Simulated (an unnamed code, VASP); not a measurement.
# TePt16 (Te/Pt(100)) in two plane-wave programs, part 2 of 2

Wanted: the spread between two codes on one cell, functional and k mesh. The cell is taken from a series of runs on this material, whose earlier steps may have relaxed, scaled, displaced or heated it; both programs get it as it stands.

VASP 6.6.1 and the unnamed code.

So far: Set-up; VASP: single point, r2SCAN.

### 3. The unnamed code: single point, r2SCAN

Level of this step: the unnamed code beside VASP: Kohn-Sham DFT, plane waves, r2SCAN (unnamed code).

The unnamed code runs on its default PAW (the set named soft_2) files.

The same cell, functional, mesh and smearing now go to the unnamed code, which takes its cutoff from its data sets.

input.yaml

```yaml
crystal:
  lattice:
    - [5.5437171646, 0.0, 0.0]
    - [0.0, 5.5437171646, 0.0]
    - [0.0, 0.0, 26.0324954228]
  atoms:
    - { symbol: Pt, position: [0.25, 0.25, 0.3457217548] }
    - { symbol: Pt, position: [0.0, 0.0, 0.4210122703] }
    - { symbol: Pt, position: [0.25, 0.25, 0.4976603011] }
    - { symbol: Pt, position: [-0.006541603, -0.006541603, 0.577291262] }
    - { symbol: Pt, position: [0.25, 0.75, 0.3457217548] }
    - { symbol: Pt, position: [0.0, 0.5, 0.4210122703] }
    - { symbol: Pt, position: [0.25, 0.75, 0.4981651932] }
    - { symbol: Pt, position: [-0.006541603, 0.506541603, 0.577291262] }
    - { symbol: Pt, position: [0.75, 0.25, 0.3457217548] }
    - { symbol: Pt, position: [0.5, 0.0, 0.4210122703] }
    - { symbol: Pt, position: [0.75, 0.25, 0.4981651932] }
    - { symbol: Pt, position: [0.506541603, -0.006541603, 0.577291262] }
    - { symbol: Pt, position: [0.75, 0.75, 0.3457217548] }
    - { symbol: Pt, position: [0.5, 0.5, 0.4210122703] }
    - { symbol: Pt, position: [0.75, 0.75, 0.5004893419] }
    - { symbol: Pt, position: [0.506541603, 0.506541603, 0.577291262] }
    - { symbol: Te, position: [0.25, 0.25, 0.642349824] }
kpoints:
  mp_grid: { grid: [6, 6, 1] }
hamiltonian:
  xc: r2scan
scf:
  occupations: { method: fermi_dirac, width: 0.1 }
  convergence: { dr2_threshold: 1.0e-08 }
efield:
  axis: 3
  dipole_correction: true
  ramp_position: 0.97
  ramp_width: 0.06
output:
  write_potential: true
  write_density: true
  volumetric_format: npy
```

The run is started by

```bash
dft run input.yaml --threads 4 --pin off --max-ram 12288MiB --backend cpu --events-out ev --progress --plain --runs-dir out
```

Numbers of over 12 decimals in the logs are rounded to 6 here.

The program printed:

```text
Engine: dft, aarch64-unknown-linux-gnu
Pseudopotentials: kind: paw
Pseudopotential: Pt, paw, valence charge 18, recommended cutoff 500 eV (meta_gga), Pt.paw
Pseudopotential: Te, paw, valence charge 16, recommended cutoff 500 eV (meta_gga), Te.paw
Functional definition: r2SCAN
  parameter k0 = 0.174
  parameter k1 = 0.065
  parameter a1 = 4.9479
  exchange = r2scan_x(k0 = k0, k1 = k1, a1 = a1)
  correlation = r2scan_c
Crystal: 17 atoms, lattice volume = 800.051 Å³
Basis set: ecut = 500 eV, 20339 PW (Γ), exchange–correlation on 180×180×768 points (64 copies of the dense FFT grid, shifted against one another)
Bands: 183, of which v1, the nominal top of the filled ones, is band 152 counted from 1 (151 counted from 0)
Symmetry: 8 space group operations
Space group: P4mm (ITA 99), of the structure as read, at distance tolerance 9.3e-5 Å
k-points: 10 of 36
Non-local potential: Pt, projectors of the file, l = 0: 3, l = 1: 2, l = 2: 2, l = 3: 1
Non-local potential: Te, projectors of the file, l = 0: 2, l = 1: 2, l = 2: 2, l = 3: 2
PAW form: soft (Blöchl's): semilocal exchange-correlation on the pseudo side does not see the compensation charge
PAW frozen core: Pt, regenerated for the run's functional (the file was generated under x = pbe(κ = 0.804, μ = 0.219515), c = pbe(β = 0.066725))
PAW frozen core: Te, regenerated for the run's functional (the file was generated under x = pbe(κ = 0.804, μ = 0.219515), c = pbe(β = 0.066725))
PAW one-centre angular grid: Pt, 590 points (default); XC on 160 Gauss nodes
PAW one-centre angular grid: Te, 590 points (default); XC on 160 Gauss nodes
Initial density: superposition of atomic densities (neutral atoms: chi_scale 0, normalization atom), corrected by the library's trained network
Initial wavefunctions: pseudopotential atomic-orbital guess
Functional: x = r2scan, c = r2scan; τ floored in thin density (d = 2e-4 eV/Å³)
SCF iter   1: F=—  HF=-207579.074153 eV  |F-HF|=—  |Δ(HF+E_count)|=         —  Δρ=1.08e-2  dr2=5.71e0  dr2_τ=2.37e-1  ethr=1.77e-3  p=0.146 e·Å  D=3.30e-2 V/Å  ΔV_dip=-0.86 eV  dr2_dipole=1.71e0  V_vac-E_F(+/−)=4.74/5.60 eV  ⟨swp⟩=7.3  Hψ=7669  notcnv=0  defer=87
efield: sawtooth ramp at fractional position 0.9700 (set: `efield.ramp_position`, or a place that a band, a saddle search or an elastic batch's reference lends), width 0.0600; the density the first Hamiltonian is built on has a dipole p = 0.146 e·Å; the dipole correction subtracts the counter field D = 3.30e-2 V/Å, which shifts the + side's vacuum level by -0.86 eV against the − side's; the planar-averaged density in the ramp window peaks in size at 7.1e-6 e/Å³
preconditioner: auto → LDOS  [metal: Δε(μ)=0.013 eV  Ē_g=7.586 eV  σ=0.100 eV  W_gap=0.03  n_scr=158 (ndim 8)  ℏωp=16.9 eV  f_vac=0.607  D(μ)=24.62/eV (n_scr^D=166)  β→1.0]
SCF iter   2: F=—  HF=-207579.206858 eV  |F-HF|=—  |Δ(HF+E_count)|=   1.33e-1  Δρ=7.55e-3  dr2=6.32e-1  dr2_τ=7.61e-2  ethr=1.77e-3  p=0.189 e·Å  D=4.27e-2 V/Å  ΔV_dip=-1.11 eV  dr2_dipole=5.52e-2  V_vac-E_F(+/−)=4.59/5.70 eV  ⟨swp⟩=2.7  Hψ=3015  notcnv=0  defer=144
SCF iter   3: F=—  HF=-207579.104044 eV  |F-HF|=—  |Δ(HF+E_count)|=   1.03e-1  Δρ=2.13e-3  dr2=2.16e-1  dr2_τ=2.36e-2  ethr=2.08e-4  p=0.195 e·Å  D=4.40e-2 V/Å  ΔV_dip=-1.15 eV  dr2_dipole=2.72e-2  V_vac-E_F(+/−)=4.57/5.71 eV  ⟨swp⟩=2.8  Hψ=3859  notcnv=0  defer=144
SCF iter   4: F=—  HF=-207579.089959 eV  |F-HF|=—  |Δ(HF+E_count)|=   1.41e-2  Δρ=8.51e-4  dr2=1.35e-2  dr2_τ=5.03e-4  ethr=7.11e-5  p=0.201 e·Å  D=4.54e-2 V/Å  ΔV_dip=-1.18 eV  dr2_dipole=9.74e-5  V_vac-E_F(+/−)=4.58/5.76 eV  ⟨swp⟩=2.2  Hψ=2695  notcnv=0  defer=144
SCF iter   5: F=—  HF=-207579.090128 eV  |F-HF|=—  |Δ(HF+E_count)|=   1.70e-4  Δρ=4.24e-4  dr2=6.40e-3  dr2_τ=1.03e-4  ethr=4.45e-6  p=0.200 e·Å  D=4.51e-2 V/Å  ΔV_dip=-1.18 eV  dr2_dipole=2.74e-7  V_vac-E_F(+/−)=4.58/5.75 eV  ⟨swp⟩=2.0  Hψ=2723  notcnv=0  defer=144
SCF iter   6: F=—  HF=-207579.090171 eV  |F-HF|=—  |Δ(HF+E_count)|=   4.27e-5  Δρ=1.62e-4  dr2=8.83e-4  dr2_τ=1.42e-5  ethr=2.10e-6  p=0.199 e·Å  D=4.50e-2 V/Å  ΔV_dip=-1.17 eV  dr2_dipole=1.51e-7  V_vac-E_F(+/−)=4.59/5.76 eV  ⟨swp⟩=1.5  Hψ=1768  notcnv=0  defer=144
SCF iter   7: F=—  HF=-207579.090163 eV  |F-HF|=—  |Δ(HF+E_count)|=   7.80e-6  Δρ=7.74e-5  dr2=1.02e-4  dr2_τ=2.17e-6  ethr=2.91e-7  p=0.199 e·Å  D=4.51e-2 V/Å  ΔV_dip=-1.17 eV  dr2_dipole=4.40e-6  V_vac-E_F(+/−)=4.59/5.76 eV  ⟨swp⟩=2.0  Hψ=2238  notcnv=0  defer=144
SCF iter   8: F=—  HF=-207579.090203 eV  |F-HF|=—  |Δ(HF+E_count)|=   4.03e-5  Δρ=2.21e-5  dr2=9.43e-6  dr2_τ=2.39e-7  ethr=3.34e-8  p=0.199 e·Å  D=4.51e-2 V/Å  ΔV_dip=-1.17 eV  dr2_dipole=1.87e-8  V_vac-E_F(+/−)=4.59/5.76 eV  ⟨swp⟩=2.0  Hψ=2022  notcnv=0  defer=144
[...]
SCF converged after 18 iterations
an eigenvalue changed by more than its tolerance at an iteration that met the thresholds in force, so the SCF went on 2 times, its first undamped step at iteration 14: the last check found none over its tolerance
Free energy (F): -207579.090486 eV
Harris-Foulkes:  -207579.090486 eV  (|F-HF|=3.55e-9)
Internal energy: -207578.311586 eV  (E = F + TS)
E sigma→0 (E₀):  -207578.701036 eV
Entropy (-TS):   -0.778900 eV (-45.818 meV/atom)
Fermi energy:    3.887483 eV
Dipole field:    D = 0.045063 V/Å  (p = 0.199241 e·Å, saw-weighted, corrected)
Work function:   Φ+ = 4.5870 eV   Φ− = 5.7601 eV
Levels:          The Fermi level and band energies are counted from a zero that moves with the ramp; work functions are not
--- Per-component energies (eV) ---
  E_band       = -8143.734626
  E_kinetic    = 10371.340925
  E_local      = -562011.047591  (includes V_loc(G=0)·N_el)
  E_nonlocal   = 2928.559229
  E_hartree    = 275429.606423
  E_xc         = -4104.499640
  E_vxc        = -5496.243972  (∫ρ·V_xc dr)
  E_paw        = -156367.549418  (= ΣΔE_a)
  E_vpaw       = -5159.233010  (= ΣTr[D̂ρ^β])
  E_aug_tail   = 0.002362  (compensation charges beyond the density's cutoff)
  E_vtau       = 353.015993  (kinetic-family band-sum trace: ∫τ·v_τ [+ j·A + Jᵃ·Aᵃ] dr)
  E_efield     = 0.004489  (sawtooth field / dipole correction)
  E_vefield    = 10.627887  (∫n·V_field dr)
  E_ewald      = 226178.690690
  E_core_change = -3.419056  (= ΣΔE_core)
  E_smearing   = -0.778900  (= −TS)
  E_closure    = -0.000000  (closes the sum)
  Σ components = -207579.090486   (vs F -207579.090486, Δ=0.00e0)
--- Band table (eV; the first three rows and the last of 10) ---
  k-point 0: bands = [... 148 lower, 3.8837, 3.9307, 4.1582, 4.1582, 4.4978, 4.5212, 4.5510, 4.8126, ... 27 higher]
  k-point 1: bands = [... 148 lower, 3.8142, 3.8844, 4.0349, 4.1163, 4.1731, 4.3292, 4.3761, 4.5073, ... 27 higher]
  k-point 2: bands = [... 148 lower, 3.7047, 3.7444, 3.7935, 3.8824, 3.9022, 3.9714, 4.1232, 4.1767, ... 27 higher]
  k-point 9: bands = [... 148 lower, 2.8677, 2.9521, 3.4384, 3.4384, 3.8697, 3.8778, 3.9400, 3.9426, ... 27 higher]
```

Run time: 3.7 min. Hardware: 4 threads of Arm Neoverse V1, shared host; peak memory 5.3 GiB.

In the SCF lines HF is the Harris–Foulkes energy and dr2 the Hartree energy of the density residual, in eV; the loop may stop once dr2 is under the threshold and the program's other checks hold. Hψ counts applications of the Hamiltonian.

### 4. Comparison

Known differences besides the potentials themselves: VASP keeps PBE cores, the unnamed code makes them for the functional; the data sets hold 304 valence electrons in the unnamed code (on its default PAW (the set named soft_2) files) and 166 in VASP; the cutoff is 500 eV in the unnamed code and 440 eV in VASP. Total energies have different zeros and are not compared.

The two programs side by side:

```csv
quantity,unnamed code,VASP,difference
"work function, lower of the two faces (eV)",4.59,4.59,-0.01
"work function, higher of the two faces (eV)",5.76,5.76,0.00
```

Where the cell holds vacuum, a pressure given here is an average over it and none of the material.

### 5. Results

| Property | Result |
| --- | --- |
| difference in work function, lower of the two faces (single point, r2SCAN) | -0.0059 eV |

The difference in work function, lower of the two faces is -0.0059 eV (single point, r2SCAN). The data sets hold unlike numbers of valence electrons (304 in the unnamed code and 166 in VASP), so part of the differences may come from the potentials. VASP runs on this material, other cells and data sets included, that failed, at least at their first try: single point, r2SCAN (not converged). Such differences can come from data sets, numerical settings and the points named under the comparisons, not from the functional's error against experiment.

[Lines on the potential files, build, host, timing and source positions are cut from VASP's logs without a mark.]

[Logs are printed without paths, hosts, clocks, repeated set-up lines and the standing remarks that a program may print on its own settings, such as how far it seeks lower states.]

[Hosts, paths, dates, database ids (printed as entryN), source tags and the programs' standing remarks are cut or masked in the printed files.]

[VASP runs that did not converge can be left out without a line of their own.]
